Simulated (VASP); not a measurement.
# InP (Imm2) in VASP: G0W0 quasiparticle levels with PBEsol

Aim: the G0W0 quasiparticle levels of InP with PBEsol.

Program: VASP 6.6.1. These are calculated values, not measurements. Logs are shortened: lines on timing, memory, paths and dates and some standing lists are left out, and cuts for length are marked.

## (1) The cell of the first run

The structure is orthorhombic, space group Imm2 (No. 44). The conventional cell has a = 4.156 Å, b = 4.198 Å, c = 5.846 Å, α = 90.00°, β = 90.00°, γ = 90.00°. Within 3.4 Å of In (site symmetry mm2) lie 4 P at 2.55 Å. Within 3.4 Å of P (site symmetry mm2) lie 4 In at 2.55 Å.

## (2) G0W0 quasiparticle levels, PBEsol

Input file POSCAR:

```
InP
1.0
    0.0148287764      2.9537512240      2.9228706116
    2.9537512240      0.0148287764      2.9228706116
    2.9685800004      2.9685800004      0.0000000000
In P
1 1
Direct
    0.0008528526      0.0008528526     -0.0008528526
    0.2491471474      0.2491471474      0.2508528526
```

Input file INCAR.step1:

```
ALGO = Normal
EDIFF = 1E-8
ENCUT = 500
GGA = PS
ISMEAR = 0
LASPH = True
LCHARG = False
LREAL = False
LWAVE = True
NELM = 80
PREC = Accurate
SIGMA = 0.01
```

Input file INCAR.step2:

```
ALGO = Exact
EDIFF = 1E-8
ENCUT = 500
GGA = PS
ISMEAR = 0
ISTART = 1
LASPH = True
LCHARG = False
LOPTICS = True
LREAL = False
LWAVE = True
NBANDS = 124
NELM = 1
PREC = Accurate
SIGMA = 0.01
```

Input file INCAR.step3:

```
ALGO = EVGW0
EDIFF = 1E-8
ENCUT = 500
ENCUTGW = 100.0
GGA = PS
ISMEAR = 0
ISTART = 1
LASPH = True
LCHARG = False
LREAL = False
LWAVE = False
NBANDS = 124
NBANDSGW = 17
NELMGW = 1
NOMEGA = 48
PREC = Accurate
PRECFOCK = Fast
SIGMA = 0.01
```

Input file KPOINTS:

```
k-points
0
Gamma
  4 4 4
```

Potentials or basis: VASP PAW PBE potentials, release 64 (In_d_GW, P_GW).

Run with:

```sh
$ cat potpaw_PBE.64/In_d_GW/POTCAR potpaw_PBE.64/P_GW/POTCAR > POTCAR
$ cp INCAR.step1 INCAR
$ mpirun -np 1 vasp_std > vasp.out
$ cp INCAR.step2 INCAR
$ mpirun -np 1 vasp_std > vasp.out
$ cp INCAR.step3 INCAR
$ mpirun -np 1 vasp_std > vasp.out
```

OUTCAR:

```text
EDIFF = 1E-8
   ENCUT = 500
   ENCUTGW = 100.0
   GGA = PS
   ISMEAR = 0
   ISTART = 1
   LASPH = True
   LREAL = False
   NELMGW = 1
   PREC = Accurate
   PRECFOCK = Fast

 ion  position               nearest neighbor table
   1  0.001  0.001  0.999-   2 2.55   2 2.55   2 2.55   2 2.55
   2  0.249  0.249  0.251-   1 2.55   1 2.55   1 2.55   1 2.55

  LATTYP: Found a body centered orthorhombic cell.
 ALAT       =     4.1562639842
 B/A-ratio  =     1.0100913016
 C/A-ratio  =     1.4064893966

  Lattice vectors:

 A1 = (   2.9537512240,   0.0148287764,  -2.9228706116)
 A2 = (  -2.9537512240,  -0.0148287764,  -2.9228706116)
 A3 = (   0.0148287764,   2.9537512240,   2.9228706116)

Analysis of symmetry for initial positions (statically):
=====================================================================
 Subroutine PRICEL returns:
 Original cell was already a primitive cell.

 Routine SETGRP: Setting up the symmetry group for a
 body centered orthorhombic supercell.

 Subroutine GETGRP returns: Found  4 space group operations
 (whereof  4 operations were pure point group operations)
 out of a pool of  8 trial point group operations.

The static configuration has the point symmetry C_2v.

Analysis of symmetry for dynamics (positions and initial velocities):
=====================================================================
 Subroutine PRICEL returns:
 Original cell was already a primitive cell.

 Routine SETGRP: Setting up the symmetry group for a
 body centered orthorhombic supercell.

 Subroutine GETGRP returns: Found  4 space group operations
 (whereof  4 operations were pure point group operations)
 out of a pool of  8 trial point group operations.

The dynamic configuration has the point symmetry C_2v.

 Subroutine INISYM returns: Found  4 space group operations
 (whereof  4 operations are pure point group operations),
 and found     1 'primitive' translations

----------------------------------------------------------------------------------------

                                     Primitive cell

  volume of cell :      51.0007

  direct lattice vectors                    reciprocal lattice vectors
     0.014828776  2.953751224  2.922870612    -0.170130382  0.170130382  0.171064705
     2.953751224  0.014828776  2.922870612     0.170130382 -0.170130382  0.171064705
     2.968580000  2.968580000  0.000000000     0.168430697  0.168430697 -0.171064705

  length of vectors
     4.155482980  4.155482980  4.198206098     0.295214884  0.295214884  0.293259157

  position of ions in fractional coordinates (direct lattice)
     0.000852853  0.000852853  0.999147147
     0.249147147  0.249147147  0.250852853

  ion indices of the primitive-cell ions
   primitive index   ion index
                 1           1
                 2           2

----------------------------------------------------------------------------------------

 KPOINTS: k-points

Automatic generation of k-mesh.
 Grid dimensions read from file:
 generate k-points for:    4    4    4

 Generating k-lattice:

  Cartesian coordinates                     Fractional coordinates (reciprocal lattice)
    -0.042532596  0.042532596  0.042766176     0.250000000  0.000000000  0.000000000
     0.042532596 -0.042532596  0.042766176     0.000000000  0.250000000  0.000000000
     0.042107674  0.042107674 -0.042766176     0.000000000  0.000000000  0.250000000

  Length of vectors
     0.073803721  0.073803721  0.073314789

  Shift w.r.t. Gamma in fractional coordinates (k-lattice)
     0.000000000  0.000000000  0.000000000

 Subroutine IBZKPT returns following result:
 ===========================================

 Found     18 irreducible k-points:

 Following reciprocal coordinates:
            Coordinates               Weight
  0.000000  0.000000  0.000000      1.000000
  0.250000  0.000000  0.000000      4.000000
  0.500000  0.000000  0.000000      2.000000
  0.250000  0.250000  0.000000      2.000000
  0.500000  0.250000  0.000000      4.000000
 -0.250000  0.250000  0.000000      2.000000
[... 10 lines left out ...]
  0.250000  0.250000  0.500000      2.000000
 -0.250000  0.250000  0.500000      2.000000
   k-points           NKPTS =     18   k-points in BZ     NKDIM =     64   number of bands    NBANDS=    124
   number of dos      NEDOS =    301   number of ions     NIONS =      2
   total plane-waves  NPLWV =  28800
   dimension x,y,z NGX =    30 NGY =   30 NGZ =   32
   dimension x,y,z NGXF=    60 NGYF=   60 NGZF=   64
   ions per type =               1   1
   NGX,Y,Z   is equivalent  to a cutoff of  12.00, 12.00, 12.67 a.u.
   NGXF,Y,Z  is equivalent  to a cutoff of  24.00, 24.00, 25.34 a.u.
 SYSTEM =  unknown system
   PREC   = accura    normal or accurate (medium, high low for compatibility)
   ISTART =      1    job   : 0-new  1-cont  2-samecut
   ICHARG =      0    charge: 1-file 2-atom 10-const
   ISPIN  =      1    spin polarized calculation?
   LNONCOLLINEAR =      F non collinear calculations
   LSORBIT =      F    spin-orbit coupling
   LASPH  =      T    aspherical Exc in radial PAW
   ENCUT  =  500.0 eV  36.75 Ry    6.06 a.u.   7.58  7.58  7.65*2*pi/ulx,y,z
   NELM   =     60;   NELMIN=  2; NELMDL=  0     # of ELM steps
   EDIFF  = 0.1E-07   stopping-criterion for ELM
   LREAL  =      F    real-space projection
   EDIFFG = 0.1E-06   stopping-criterion for IOM
   NSW    =      0    number of steps for IOM
   IBRION =     -1    ionic relax: 0-MD 1-quasi-New 2-CG
   NFREE  =      0    steps in history (QN), initial steepest desc. (CG)
   ISIF   =      0    stress and relaxation
   ISYM   =      3    0-nonsym 1-usesym 2-fastsym
   POTIM  = 0.5000    time-step for ionic-motion
   TEBEG  =    0.0;   TEEND  =   0.0 temperature during run
   PSTRESS=    0.0 pullay stress
   NELECT =      18.0000    total number of electrons
   NUPDOWN=      -1.0000    fix difference up-down
   EMIN   =  10.00;   EMAX   =-10.00  energy-range for DOS
   EFERMI =   0.00;   METHOD = LEGACY
   ISMEAR =     0;   SIGMA  =   0.01  broadening in eV -4-tet -1-fermi 0-gaus
   EFERMI_NEDOS =   21; number of points for ismear=-14 and -15
   IALGO  =     38    algorithm
   IMIX   =      4    mixing-type and parameters
     AMIX     =   0.40;   BMIX     =  1.00
     AMIX_MAG =   1.60;   BMIX_MAG =  1.00
  volume/ion in A,a.u.               =      25.50       172.08
  Fermi-wavevector in a.u.,A,eV,Ry     =   1.156929  2.186279 18.211201  1.338486
  Thomas-Fermi vector in A             =   2.293545
   LORBIT       =      0    0 simple, 1 ext, 2 COOP (PROOUT), +10 PAW based schemes
   GGA     = PS    functional components
   LHFCALC =     T    Hartree Fock is set to
   PRECFOCK=fast      Normal, Fast or Accurate (Low or Medium for compatibility)
   ENCUT4O =  -1.0   cutoff for four orbital integrals eV
   NKREDX  =     1    reduce k-point grid by
   NKREDY  =     1    reduce k-point grid by
   NKREDZ  =     1    reduce k-point grid by
   AEXX    =    1.0000 exact exchange contribution
   HFSCREEN=    0.0000 screening length (either q_TF or 0.3 A-1)
   HFSCREENC=   0.0000 screening length for correlation (either q_TF or 0.3 A-1)
   ENCUTFOCK=  -1.0 apply spherical cutoff to Coloumb kernel
   IVDW    =     0    specifies the selected vdW correction
   LEPSILON=     F    determine dielectric tensor
   LRPA    =     F    only Hartree local field effects (RPA)
   LRPAFORCE           =     F    calculate RPA forces
   ENCUTGW             = 100.0    cutoff for response function in eV
   ENCUTGWSOFT         =  80.0    soft cutoff for Coulomb kernel in GW response function in eV
   ENCUTLF             =  -1.0    cutoff for local field effects
   NELMGW              =     1    number of iterations in solving QP/BSE equation
   NELMHF              =     1    number of iterations in the inner HF iteration
   NKREDLFX            =     1    NKREDLFY  =   1   NKREDLFZ  =   1
 non-spin polarized calculation
 Gauss-broadening in eV      SIGMA  =   0.01
  energy-cutoff  :      500.00
  volume of cell :       51.00
 maximum number of plane-waves:      1311
  NGX = 18; NGY = 18; NGZ = 18
   NGX = 15   NGY = 15   NGZ = 15
 maximum number of plane-waves:       125
 NGX is ok and might be reduce to    16

 QP shifts <psi_nk| G(iteration)W_0 |psi_nk>: iteration 1
 for sc-GW calculations column KS-energies equals QP-energies in previous step
 and V_xc(KS)=  KS-energies - (<T + V_ion + V_H > + <T+V_H+V_ion>^1  + <V_x>^1)

 k-point   1 :       0.0000    0.0000    0.0000
  band No.  KS-energies  QP-energies   sigma(KS)   V_xc(KS)     V^pw_x(r,r')   Z            occupation Imag(sigma)

      1     -10.4563     -12.5745     -19.6062     -16.5690     -25.2985       0.6974       2.0000       0.4425
      2     -10.4563     -12.5745     -19.6062     -16.5690     -25.2985       0.6974       2.0000       0.4425
      3     -10.4521     -12.5702     -19.6093     -16.5725     -25.3037       0.6975       2.0000       0.4430
      4     -10.3086     -12.4631     -19.7393     -16.6536     -25.3232       0.6982       2.0000       0.3787
      5     -10.3086     -12.4631     -19.7393     -16.6536     -25.3232       0.6982       2.0000       0.3787
      6      -7.7284      -8.0355     -11.8168     -11.3120     -18.1821       0.6085       2.0000       0.9108
[... 9 lines left out ...]
     16      13.1462      13.4130      -9.8940     -10.2590      -4.5299       0.7308       0.0000      -0.2105
     17      14.6160      14.5606      -7.8647      -7.7901      -2.2507       0.7434       0.0000      -0.3880

 k-point   2 :       0.2500    0.0000    0.0000
  band No.  KS-energies  QP-energies   sigma(KS)   V_xc(KS)     V^pw_x(r,r')   Z            occupation Imag(sigma)

      1     -10.5146     -12.5560     -19.3845     -16.4352     -25.1587       0.6922       2.0000       0.4607
      2     -10.4331     -12.5565     -19.6342     -16.5913     -25.3169       0.6978       2.0000       0.4403
      3     -10.4307     -12.5548     -19.6394     -16.5960     -25.3245       0.6979       2.0000       0.4414
      4     -10.3060     -12.4617     -19.7391     -16.6563     -25.3285       0.6993       2.0000       0.3812
      5     -10.3060     -12.4617     -19.7391     -16.6563     -25.3285       0.6993       2.0000       0.3812
      6      -7.0535      -7.4228     -12.1733     -11.5986     -18.2468       0.6426       2.0000       0.8841
[... 9 lines left out ...]
     16      12.6087      12.5650      -7.7142      -7.6554      -2.3560       0.7440       0.0000      -0.2460
     17      15.8864      16.0035      -8.8746      -9.0332      -2.9378       0.7384       0.0000      -0.4511

 k-point   3 :       0.5000    0.0000    0.0000
  band No.  KS-energies  QP-energies   sigma(KS)   V_xc(KS)     V^pw_x(r,r')   Z            occupation Imag(sigma)
[... 295 lines left out ...]
      1     -10.5590     -12.5492     -19.2467     -16.3606     -25.0846       0.6896       2.0000       0.4808
      2     -10.4099     -12.5390     -19.6588     -16.6065     -25.3251       0.6976       2.0000       0.4286
      3     -10.4054     -12.5359     -19.6809     -16.6306     -25.3592       0.6985       2.0000       0.4416
      4     -10.3069     -12.4575     -19.7299     -16.6516     -25.3234       0.6986       2.0000       0.3819
      5     -10.3069     -12.4575     -19.7299     -16.6516     -25.3234       0.6986       2.0000       0.3819
      6      -6.1708      -6.5590     -12.5907     -11.9998     -18.3616       0.6569       2.0000       0.8054
[... 9 lines left out ...]
     16      15.2777      15.5670     -10.2556     -10.6521      -4.1339       0.7295       0.0000      -0.4638
     17      15.7819      15.8999      -8.6407      -8.7989      -2.7802       0.7453       0.0000      -0.4389

 k-point  18 :      -0.2500    0.2500    0.5000
  band No.  KS-energies  QP-energies   sigma(KS)   V_xc(KS)     V^pw_x(r,r')   Z            occupation Imag(sigma)

      1     -10.5974     -12.5564     -19.1755     -16.3212     -25.0505       0.6864       2.0000       0.4914
      2     -10.3969     -12.5331     -19.6888     -16.6307     -25.3490       0.6985       2.0000       0.4275
      3     -10.3628     -12.5000     -19.7084     -16.6542     -25.3725       0.6998       2.0000       0.4340
      4     -10.3268     -12.4747     -19.7078     -16.6331     -25.3078       0.6986       2.0000       0.3845
      5     -10.2956     -12.4495     -19.7445     -16.6646     -25.3393       0.6994       2.0000       0.3811
      6      -5.2963      -5.6747     -13.0704     -12.5066     -18.6395       0.6711       2.0000       0.7194
[... 9 lines left out ...]
     16      15.5187      15.6534      -9.2853      -9.4688      -3.3754       0.7342       0.0000      -0.4602
     17      15.5400      15.8719     -10.1683     -10.6273      -4.0133       0.7230       0.0000      -0.4363
```

Run time: 15 min. Hardware: 1 thread of Intel Xeon 8259CL, shared host; peak memory 0.86 GiB.

What came out:

- Quasiparticle gap: 1.05 eV
- Least direct quasiparticle gap: 1.05 eV
- Band gap of the starting levels on the mesh: 0.49 eV
- Least direct gap of the starting levels on the mesh: 0.49 eV

Caveat: the k points lie up to 0.46 Å⁻¹ apart; screening cutoff and mesh are small and nothing is extrapolated, so the quasiparticle values aren't converged; spin-orbit coupling is left out, which moves the levels of the heavy elements.

A second look at the settings:

The output of the VASP run above holds a warning:

```
Automatic setting of frequency mesh for GW failed. Frequency mesh
properly not suitable for determining QP energies. Consider
increasing number of kpoints.
```

The frequency grid, with NOMEGA = 48 and OMEGAMAX left to VASP, is too coarse for a Kohn–Sham gap of 0.49 eV. The warning speaks of k-points, but it appears when OMEGAMAX/NOMEGA is more than about half the Kohn–Sham gap, and a denser frequency grid ends it on the same k mesh.

So the calculation was run again with these lines in the INCAR, all else as before:

```
NOMEGA = 144
OMEGAMAX = 30
```

The warning no longer appears. A third run, with NOMEGA = 240, tests whether that is enough.

|  | first run | second run | third run |
| --- | --- | --- | --- |
| quasiparticle gap (eV) | 1.05 | 1.07 | 1.05 |

Here the coarse grid did little harm: the three gaps lie within 0.02 eV. That could only be known by checking. The k mesh, the bands and the response cutoff are unchanged, so this says nothing about their convergence.

All runs used VASP 6.6.1, the later ones in a build with local bug fixes that don't change this comparison. The second took 7.3 min on one core of an Intel Xeon 6975P-C, on a shared host.
